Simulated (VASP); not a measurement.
# Ga2SnO (P4/nmm) in VASP: further runs

Runs on Ga2SnO. Level: PBE. Tasks: single point.

Program: VASP 6.6.1. These are calculated values, not measurements. Logs are shortened: lines on timing, memory, paths and dates and some standing lists are left out, and cuts for length are marked.

### Step 1. Starting point

Symmetry: P4/nmm, No. 129, tetragonal system. Conventional cell: a = 3.876 Å, b = 3.876 Å, c = 10.384 Å, α = 90.00°, β = 90.00°, γ = 90.00°. Around Ga (site symmetry 4mm) lie 4 O at 2.09 Å. Ga (site symmetry 4mm) is surrounded by 5 Sn at 2.80 to 2.85 Å. Around Sn (site symmetry 4mm) lie 6 Ga at 2.68 to 2.85 Å. O (site symmetry -4m2) is surrounded by 4 Ga at 2.09 Å.

The cell was built by a generator and needn't be a form met in nature.

### Step 2. Single point, PBE

Input file INCAR:

```
PREC = Normal
ENCUT = 520
EDIFF = 1E-5
ISMEAR = 0
SIGMA = 0.15
LREAL = Auto
LASPH = T
NELM = 80
ALGO = Fast
ISIF = 2
LWAVE = F
LCHARG = F
GGA = PE
```

Input file KPOINTS:

```
regular mesh
0
Gamma
  6 6 3
```

Input file POSCAR:

```
Ga2SnO
1.0
    3.8764600000      0.0000000000      0.0000000000
    0.0000000000      3.8764600000      0.0000000000
    0.0000000000      0.0000000000     10.3842800000
Ga Sn O
4 2 2
Direct
    0.0000000000      0.5000000000      0.5765200000
    0.5000000000      0.0000000000      0.4234800000
    0.5000000000      0.0000000000      0.8903250000
    0.0000000000      0.5000000000      0.1096750000
    0.0000000000      0.5000000000      0.8348240000
    0.5000000000      0.0000000000      0.1651760000
    0.0000000000      0.0000000000      0.5000000000
    0.5000000000      0.5000000000      0.5000000000
```

Potentials or basis: VASP PAW PBE potentials, release 64 (Ga_d, Sn_d, O).

On the command line:

```bash
$ cat potpaw_PBE.64/Ga_d/POTCAR potpaw_PBE.64/Sn_d/POTCAR potpaw_PBE.64/O/POTCAR > POTCAR
$ mpirun -np 1 vasp_std > vasp.out
```

OUTCAR:

```text
PREC = Normal
   ENCUT = 520
   EDIFF = 1E-5
   ISMEAR = 0
   LREAL = Auto
   LASPH = T
   NELM = 80
   ISIF = 2
   GGA = PE

 ion  position               nearest neighbor table
   1  0.000  0.500  0.577-   7 2.09   8 2.09   7 2.09   8 2.09   5 2.68
   2  0.500  0.000  0.423-   7 2.09   8 2.09   8 2.09   7 2.09   6 2.68
   3  0.500  0.000  0.890-   5 2.80   5 2.80   5 2.80   5 2.80   6 2.85
   4  0.000  0.500  0.110-   6 2.80   6 2.80   6 2.80   6 2.80   5 2.85
   5  0.000  0.500  0.835-   1 2.68   3 2.80   3 2.80   3 2.80   3 2.80   4 2.85
   6  0.500  0.000  0.165-   2 2.68   4 2.80   4 2.80   4 2.80   4 2.80   3 2.85
   7  0.000  0.000  0.500-   1 2.09   2 2.09   1 2.09   2 2.09
   8  0.500  0.500  0.500-   1 2.09   2 2.09   2 2.09   1 2.09

  LATTYP: Found a simple tetragonal cell.
 ALAT       =     3.8764600000
 C/A-ratio  =     2.6788048890

  Lattice vectors:

 A1 = (   3.8764600000,   0.0000000000,   0.0000000000)
 A2 = (   0.0000000000,   3.8764600000,   0.0000000000)
 A3 = (   0.0000000000,   0.0000000000,  10.3842800000)

Analysis of symmetry for initial positions (statically):
=====================================================================
 Subroutine PRICEL returns:
 Original cell was already a primitive cell.

 Routine SETGRP: Setting up the symmetry group for a
 simple tetragonal supercell.

 Subroutine GETGRP returns: Found 16 space group operations
 (whereof  8 operations were pure point group operations)
 out of a pool of 16 trial point group operations.

The static configuration has the point symmetry D_2d.
 The point group associated with its full space group is D_4h.

Analysis of symmetry for dynamics (positions and initial velocities):
=====================================================================
 Subroutine PRICEL returns:
 Original cell was already a primitive cell.

 Routine SETGRP: Setting up the symmetry group for a
 simple tetragonal supercell.

 Subroutine GETGRP returns: Found 16 space group operations
 (whereof  8 operations were pure point group operations)
 out of a pool of 16 trial point group operations.

The dynamic configuration has the point symmetry D_2d.
 The point group associated with its full space group is D_4h.

 Subroutine INISYM returns: Found 16 space group operations
 (whereof  8 operations are pure point group operations),
 and found     1 'primitive' translations

----------------------------------------------------------------------------------------

                                     Primitive cell

  volume of cell :     156.0440

  direct lattice vectors                    reciprocal lattice vectors
     3.876460000  0.000000000  0.000000000     0.257967321  0.000000000  0.000000000
     0.000000000  3.876460000  0.000000000     0.000000000  0.257967321  0.000000000
     0.000000000  0.000000000 10.384280000     0.000000000  0.000000000  0.096299406

  length of vectors
     3.876460000  3.876460000 10.384280000     0.257967321  0.257967321  0.096299406

  position of ions in fractional coordinates (direct lattice)
     0.000000000  0.500000000  0.576520000
     0.500000000  0.000000000  0.423480000
     0.500000000  0.000000000  0.890325000
     0.000000000  0.500000000  0.109675000
     0.000000000  0.500000000  0.834824000
     0.500000000  0.000000000  0.165176000
     0.000000000  0.000000000  0.500000000
     0.500000000  0.500000000  0.500000000

  ion indices of the primitive-cell ions
   primitive index   ion index
                 1           1
                 2           2
                 3           3
                 4           4
                 5           5
                 6           6
                 7           7
                 8           8

----------------------------------------------------------------------------------------

 KPOINTS: regular mesh

Automatic generation of k-mesh.
 Grid dimensions read from file:
 generate k-points for:    6    6    3

 Generating k-lattice:

  Cartesian coordinates                     Fractional coordinates (reciprocal lattice)
     0.042994553  0.000000000  0.000000000     0.166666667  0.000000000  0.000000000
     0.000000000  0.042994553  0.000000000     0.000000000  0.166666667  0.000000000
     0.000000000  0.000000000  0.032099802     0.000000000  0.000000000  0.333333333

  Length of vectors
     0.042994553  0.042994553  0.032099802

  Shift w.r.t. Gamma in fractional coordinates (k-lattice)
     0.000000000  0.000000000  0.000000000

 Subroutine IBZKPT returns following result:
 ===========================================

 Found     20 irreducible k-points:

 Following reciprocal coordinates:
            Coordinates               Weight
  0.000000  0.000000  0.000000      1.000000
  0.166667  0.000000  0.000000      4.000000
  0.333333  0.000000  0.000000      4.000000
  0.500000  0.000000  0.000000      2.000000
  0.166667  0.166667  0.000000      4.000000
  0.333333  0.166667  0.000000      8.000000
[... 12 lines left out ...]
  0.500000  0.333333  0.333333      8.000000
  0.500000  0.500000  0.333333      2.000000
   k-points           NKPTS =     20   k-points in BZ     NKDIM =     20   number of bands    NBANDS=     55
   number of dos      NEDOS =    301   number of ions     NIONS =      8
   total plane-waves  NPLWV =  34560
   dimension x,y,z NGX =    24 NGY =   24 NGZ =   60
   dimension x,y,z NGXF=    48 NGYF=   48 NGZF=  120
   ions per type =               4   2   2
   NGX,Y,Z   is equivalent  to a cutoff of  10.29, 10.29,  9.61 a.u.
   NGXF,Y,Z  is equivalent  to a cutoff of  20.59, 20.59, 19.21 a.u.
 SYSTEM =  unknown system
   PREC   = normal    normal or accurate (medium, high low for compatibility)
   ISTART =      0    job   : 0-new  1-cont  2-samecut
   ICHARG =      2    charge: 1-file 2-atom 10-const
   ISPIN  =      1    spin polarized calculation?
   LNONCOLLINEAR =      F non collinear calculations
   LSORBIT =      F    spin-orbit coupling
   LASPH  =      T    aspherical Exc in radial PAW
   ENCUT  =  520.0 eV  38.22 Ry    6.18 a.u.   7.21  7.21 19.31*2*pi/ulx,y,z
   NELM   =     80;   NELMIN=  2; NELMDL= -5     # of ELM steps
   EDIFF  = 0.1E-04   stopping-criterion for ELM
   LREAL  =      T    real-space projection
   EDIFFG = 0.1E-03   stopping-criterion for IOM
   NSW    =      0    number of steps for IOM
   IBRION =     -1    ionic relax: 0-MD 1-quasi-New 2-CG
   NFREE  =      0    steps in history (QN), initial steepest desc. (CG)
   ISIF   =      2    stress and relaxation
   ISYM   =      2    0-nonsym 1-usesym 2-fastsym
   POTIM  = 0.5000    time-step for ionic-motion
   TEBEG  =    0.0;   TEEND  =   0.0 temperature during run
   PSTRESS=    0.0 pullay stress
   NELECT =      92.0000    total number of electrons
   NUPDOWN=      -1.0000    fix difference up-down
   EMIN   =  10.00;   EMAX   =-10.00  energy-range for DOS
   EFERMI =   0.00;   METHOD = LEGACY
   ISMEAR =     0;   SIGMA  =   0.15  broadening in eV -4-tet -1-fermi 0-gaus
   EFERMI_NEDOS =   21; number of points for ismear=-14 and -15
   IALGO  =     68    algorithm
   IMIX   =      4    mixing-type and parameters
     AMIX     =   0.40;   BMIX     =  1.00
     AMIX_MAG =   1.60;   BMIX_MAG =  1.00
  volume/ion in A,a.u.               =      19.51       131.63
  Fermi-wavevector in a.u.,A,eV,Ry     =   1.372740  2.594103 25.639042  1.884416
  Thomas-Fermi vector in A             =   2.498320
   LORBIT       =      0    0 simple, 1 ext, 2 COOP (PROOUT), +10 PAW based schemes
   GGA     = PE    functional components
   LHFCALC =     F    Hartree Fock is set to
   AEXX    =    0.0000 exact exchange contribution
   IVDW    =     0    specifies the selected vdW correction
   LEPSILON=     F    determine dielectric tensor
   LRPA    =     F    only Hartree local field effects (RPA)
 non-spin polarized calculation
 RMM-DIIS sequential band-by-band and
 Gauss-broadening in eV      SIGMA  =   0.15
  energy-cutoff  :      520.00
  volume of cell :      156.04
 maximum number of plane-waves:      4238
   NGX = 15   NGY = 15   NGZ = 39

 number of electron      91.9999844 magnetization

 Free energy of the ion-electron system (eV)
  ---------------------------------------------------
  ext. energy  EPLUGINS =         0.00000000
  ---------------------------------------------------
  free energy    TOTEN  =       -34.34121029 eV

  energy without entropy =      -34.33528628  energy(sigma->0) =      -34.33824829

 E-fermi :   5.6827     XC(G=0): -10.1444

 val. band max:        5.6293350264   @ k =   0.1667   0.1667   0.0000
 cond. band min:       6.0581136663   @ k =   0.1667   0.0000   0.3333
 fundamental gap:      0.4287786399
 Fermi energy:         5.6826943220

 k-point     1 :       0.0000    0.0000    0.0000
  band No.  band energies     occupation
      1     -15.6938      2.00000
      2     -15.6929      2.00000
      3     -15.6904      2.00000
      4     -15.6880      2.00000
      5     -15.6878      2.00000
      6     -15.6853      2.00000
[... 47 lines left out ...]
     54      11.3583      0.00000
     55      11.5666      0.00000

 k-point     2 :       0.1667    0.0000    0.0000
  band No.  band energies     occupation
      1     -15.6921      2.00000
      2     -15.6919      2.00000
      3     -15.6908      2.00000
      4     -15.6900      2.00000
      5     -15.6779      2.00000
      6     -15.6756      2.00000
[... 47 lines left out ...]
     54      11.2184      0.00000
     55      11.7383      0.00000

 k-point     3 :       0.3333    0.0000    0.0000
  band No.  band energies     occupation
      1     -15.6953      2.00000
      2     -15.6939      2.00000
      3     -15.6898      2.00000
      4     -15.6890      2.00000
      5     -15.6567      2.00000
      6     -15.6543      2.00000
[... 920 lines left out ...]
 k-point    19 :       0.5000    0.3333    0.3333
  band No.  band energies     occupation
      1     -15.7150      2.00000
      2     -15.7150      2.00000
      3     -15.6706      2.00000
      4     -15.6706      2.00000
      5     -15.6487      2.00000
      6     -15.6487      2.00000
[... 47 lines left out ...]
     54       9.9733      0.00000
     55      11.1300      0.00000

 k-point    20 :       0.5000    0.5000    0.3333
  band No.  band energies     occupation
      1     -15.7210      2.00000
      2     -15.7210      2.00000
      3     -15.6672      2.00000
      4     -15.6672      2.00000
      5     -15.6504      2.00000
      6     -15.6504      2.00000
[... 47 lines left out ...]
     54       9.6488      0.00000
     55      10.9785      0.00000

------------------------ aborting loop because EDIFF is reached ----------------------------------------

  FORCE on cell =-STRESS in cart. coord.  units (eV):
  Direction    XX          YY          ZZ          XY          YZ          ZX
  --------------------------------------------------------------------------------------
  -------------------------------------------------------------------------------------
  Total       -0.4034647     -0.4034647      0.0481653      0.0000000      0.0000000      0.0000000
  in kB       -4.1425635     -4.1425635      0.4945359      0.0000000      0.0000000      0.0000000
  external PRESSURE =      -2.5968637 kB  Pullay stress =       0.0000000 kB

 VOLUME and BASIS-vectors are now :
 -----------------------------------------------------------------------------
  energy-cutoff  :      520.00
  volume of cell :      156.04
      direct lattice vectors                 reciprocal lattice vectors
     3.876460000  0.000000000  0.000000000     0.257967321  0.000000000  0.000000000
     0.000000000  3.876460000  0.000000000     0.000000000  0.257967321  0.000000000
     0.000000000  0.000000000 10.384280000     0.000000000  0.000000000  0.096299406

 POSITION                                       TOTAL-FORCE (eV/Angst)
 -----------------------------------------------------------------------------------
      0.00000      1.93823      5.98675        -0.000000     -0.000000     -0.047141
      1.93823      0.00000      4.39753         0.000000     -0.000000      0.047141
      1.93823      0.00000      9.24538         0.000000     -0.000000      0.020675
      0.00000      1.93823      1.13890        -0.000000     -0.000000     -0.020675
      0.00000      1.93823      8.66905        -0.000000      0.000000      0.029531
      1.93823      0.00000      1.71523        -0.000000     -0.000000     -0.029531
      0.00000      0.00000      5.19214        -0.000000     -0.000000     -0.000000
      1.93823      1.93823      5.19214        -0.000000      0.000000     -0.000000
 -----------------------------------------------------------------------------------
    total drift:                                0.000000      0.000000      0.000000

  FREE ENERGIE OF THE ION-ELECTRON SYSTEM (eV)
  ---------------------------------------------------
  free  energy   TOTEN  =       -34.3412102926 eV

  energy  without entropy=      -34.3352862822  energy(sigma->0) =      -34.33824829
```

Wall time 85 s (1 thread of Intel Xeon Platinum 8259CL at 2.50GHz (Skylake/Cascade Lake), shared host); peak memory 0.25 GiB.

Results:

| Quantity | Value |
| --- | --- |
| Free energy | -34.3412 eV |
| Pressure | -0.3 GPa |
| Largest force | 0.047 eV/Å |
| Band gap on the k mesh | none (metal or under the smearing width) |

Forces in eV/Å, atoms in the order of the input:
```
Ga   0.000  0.000 -0.047
Ga   0.000  0.000  0.047
Ga   0.000  0.000  0.021
Ga   0.000  0.000 -0.021
Sn   0.000  0.000  0.030
Sn   0.000  0.000 -0.030
O    0.000  0.000  0.000
O    0.000  0.000  0.000
```

Stress tensor (GPa, compression positive):
```
-0.41  0.00  0.00
 0.00 -0.41  0.00
 0.00  0.00  0.05
```

Levels at points of the mesh, in eV from the Fermi level:
| k point | band 43 | band 44 | band 45 | band 46 | band 47 | band 48 | band 49 | band 50 |
| --- | --- | --- | --- | --- | --- | --- | --- | --- |
| (0.00, 0.00, 0.00) | -1.17 | -0.84 | -0.79 | -0.79 | 0.58 | 0.58 | 1.00 | 1.00 |
| (0.50, 0.00, 0.00) | -2.43 | -2.43 | 0.92 | 0.92 | 2.06 | 2.06 | 3.06 | 3.06 |
| (0.50, 0.50, 0.00) | -2.87 | -2.87 | -2.69 | -2.69 | -1.46 | -1.46 | 1.89 | 1.89 |

### Step 3. Single point, PBE

This run uses another cell than the first one, of 19.58 Å³/atom, 1.004 times its volume.

INCAR is that of step 2.

Input file KPOINTS:

```
regular mesh
0
Gamma
  7 4 3
```

Input file POSCAR:

```
Ga2SnO
1.0
    3.0871200000      0.0000000000      0.0000000000
    0.0000000000      6.1742400000      0.0000000000
    0.0000000000      0.0000000000      8.2192300000
Ga Sn O
4 2 2
Direct
    0.5000000000      0.0000000000      0.6684860000
    0.5000000000      0.5000000000      0.6684860000
    0.0000000000      0.2500000000      0.3315140000
    0.0000000000      0.7500000000      0.3315140000
    0.0000000000      0.0000000000      0.0000000000
    0.0000000000      0.5000000000      0.0000000000
    0.5000000000      0.2500000000      0.5000000000
    0.5000000000      0.7500000000      0.5000000000
```

Potentials or basis: VASP PAW PBE potentials, release 64 (Ga_d, Sn_d, O).

On the command line:

```bash
$ cat potpaw_PBE.64/Ga_d/POTCAR potpaw_PBE.64/Sn_d/POTCAR potpaw_PBE.64/O/POTCAR > POTCAR
$ mpirun -np 1 vasp_std > vasp.out
```

Run time: 1.9 min. Hardware: 1 thread of Intel Xeon Platinum 8259CL at 2.50GHz (Skylake/Cascade Lake), shared host; peak memory 0.25 GiB.

Results (log left out):

* Free energy: -33.5339 eV
* Pressure: 0.2 GPa
* Largest force: 0.038 eV/Å
* Band gap on the k mesh: none (metal or under the smearing width)

Forces in eV/Å, atoms in the order of the input:
```
Ga   0.000  0.000 -0.003
Ga   0.000  0.000 -0.003
Ga   0.000  0.000  0.038
Ga   0.000  0.000  0.038
Sn   0.000  0.000 -0.013
Sn   0.000  0.000 -0.013
O    0.000  0.000 -0.021
O    0.000  0.000 -0.021
```

Stress tensor (GPa, compression positive):
```
 2.26  0.00  0.00
 0.00 -1.55  0.00
 0.00  0.00 -0.23
```

Levels at points of the mesh, in eV from the Fermi level:
```tsv
k point	band 42	band 43	band 44	band 45	band 46	band 47	band 48	band 49	band 50	band 51
(0.00, 0.00, 0.00)	-4.14	-3.83	-3.73	-1.15	0.01	0.79	1.77	1.93	2.31	5.59
(0.00, 0.50, 0.00)	-3.78	-3.29	-3.29	0.00	0.00	1.67	1.67	2.67	2.67	3.57
```

The «fundamental gap» in VASP's log is the distance between the sampled levels on either side of the Fermi energy, which even a metal has on a finite mesh.

Checking the settings:

There is a warning in the output of the VASP runs behind these results:

```
You have a (more or less) 'small supercell' and for smaller cells
it is recommended to use the reciprocal-space projection scheme!
The real-space optimization is not efficient for small cells and it
is also less accurate ...
Therefore, set LREAL=.FALSE. in the INCAR file.
```

LREAL evaluates the projectors on a real-space grid. That approximation is meant to save time in large cells, and LREAL = .FALSE. avoids its error.

Each run in the table below was done again with the change shown and all else as before. The warning no longer appears.

| run | change | quantity | first run | second run |
| --- | --- | --- | --- | --- |
| Ga2SnO, PBE, 6×6×3 mesh | LREAL Auto → .FALSE. | largest force on an atom (eV/Å) | 0.047 | 0.026 |
| Ga2SnO, PBE, 7×4×3 mesh | LREAL Auto → .FALSE. | largest force on an atom (eV/Å) | 0.038 | 0.021 |

The changes in the table are small in absolute terms, which could only be known by checking.

All runs used VASP 6.6.1, the later ones in a build with local bug fixes. The second runs took 90 s to 127 s each on one core of an Intel Xeon, on a shared host.
